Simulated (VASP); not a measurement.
A run of VASP 6.6.1 is set up as follows.

File INCAR:

```
  PREC = Accurate
  ENCUT = 600
  EDIFF = 1E-6
  ISMEAR = 0
  SIGMA = 0.1
  LREAL = False
  LASPH = True
  NELM = 80
  ALGO = Fast
  ISIF = 3
  LWAVE = False
  LCHARG = False
  GGA = PE
  IBRION = 2
  NSW = 100
  EDIFFG = -0.01
```

The input KPOINTS:

```
Automatic mesh
0
Gamma
  21 21 6
```

POSCAR

```
Cr
1.0
    2.4987951132      0.0000000000      0.0000000000
   -1.2493975566      2.1640200469      0.0000000000
    0.0000000000      0.0000000000      8.8014887265
Cr
4
Direct
    0.0000000000      0.0000000000      0.0000000000
    0.0000000000      0.0000000000      0.5000000000
    0.3333333333      0.6666666667      0.7500000000
    0.6666666667      0.3333333333      0.2500000000
```

Potentials or basis: VASP PAW PBE potentials, release 64 (Cr_pv).

Launch:

```bash
$ cat potpaw_PBE.64/Cr_pv/POTCAR > POTCAR
$ mpirun -np 1 vasp_std > vasp.out
```

Question: What does it give for the space group after relaxing (to 0.1 Å)?

Answer: P6_3/mmc (No. 194).

Question: What does it give for the relaxed volume?

Answer: 11.87 Å³/atom.

Question: Predict the relaxed cell.

Answer: a = 2.495 Å, b = 2.495 Å, c = 8.808 Å, α = 90.00°, β = 90.00°, γ = 120.00°.

Stress tensor (GPa, compression positive):
```
0.09 0.00 0.00
0.00 0.09 0.00
0.00 0.00 0.01
```

Caveat: the highest band isn't always empty, so the run may have too few bands; the run has no spin polarisation. Spin polarisation is off, so any magnetic state and its effect on volume and gap are missing.

Timing: the PBE cell relaxation behind this (4 atoms in its input) took 12 min (wall time) on one MPI rank of AMD EPYC 9R45 (Zen 5). The host was shared with other jobs, which can slow a run.

Follow-up:

The output of the VASP run above holds a warning:

```
Your highest band is occupied at some k-points! Unless you are
performing a calculation for an insulator or semiconductor, without
unoccupied bands, you have included TOO FEW BANDS!! Please increase
the parameter NBANDS in file INCAR to ensure that the highest band
is unoccupied at all k-points. It is always recommended to include
a few unoccupied bands to accelerate the convergence of
molecular-dynamics runs (even for insulators or semiconductors),
since the presence of unoccupied bands improves wavefunction
prediction and helps to suppress 'band-crossings'.
```

With 28 bands the highest one wasn't always empty. A run without an empty band can't tell whether further states should be occupied, and if they should, its results are off.

So the calculation was run again with this line in the INCAR, and nothing else changed:

```
NBANDS = 40
```

The warning no longer appears.

|  | first run | second run |
| --- | --- | --- |
| relaxed volume per atom (Å³) | 11.87 | 11.87 |
| relaxed length of the first cell vector (Å) | 2.495 | 2.496 |
| relaxed length of the third cell vector (Å) | 8.808 | 8.807 |

Here the values hardly move, which could only be known by checking.

Both runs used VASP 6.6.1, the later one in a build with local bug fixes. The second took 13 min on one core of an Intel Xeon Platinum 8375C, on a shared host.
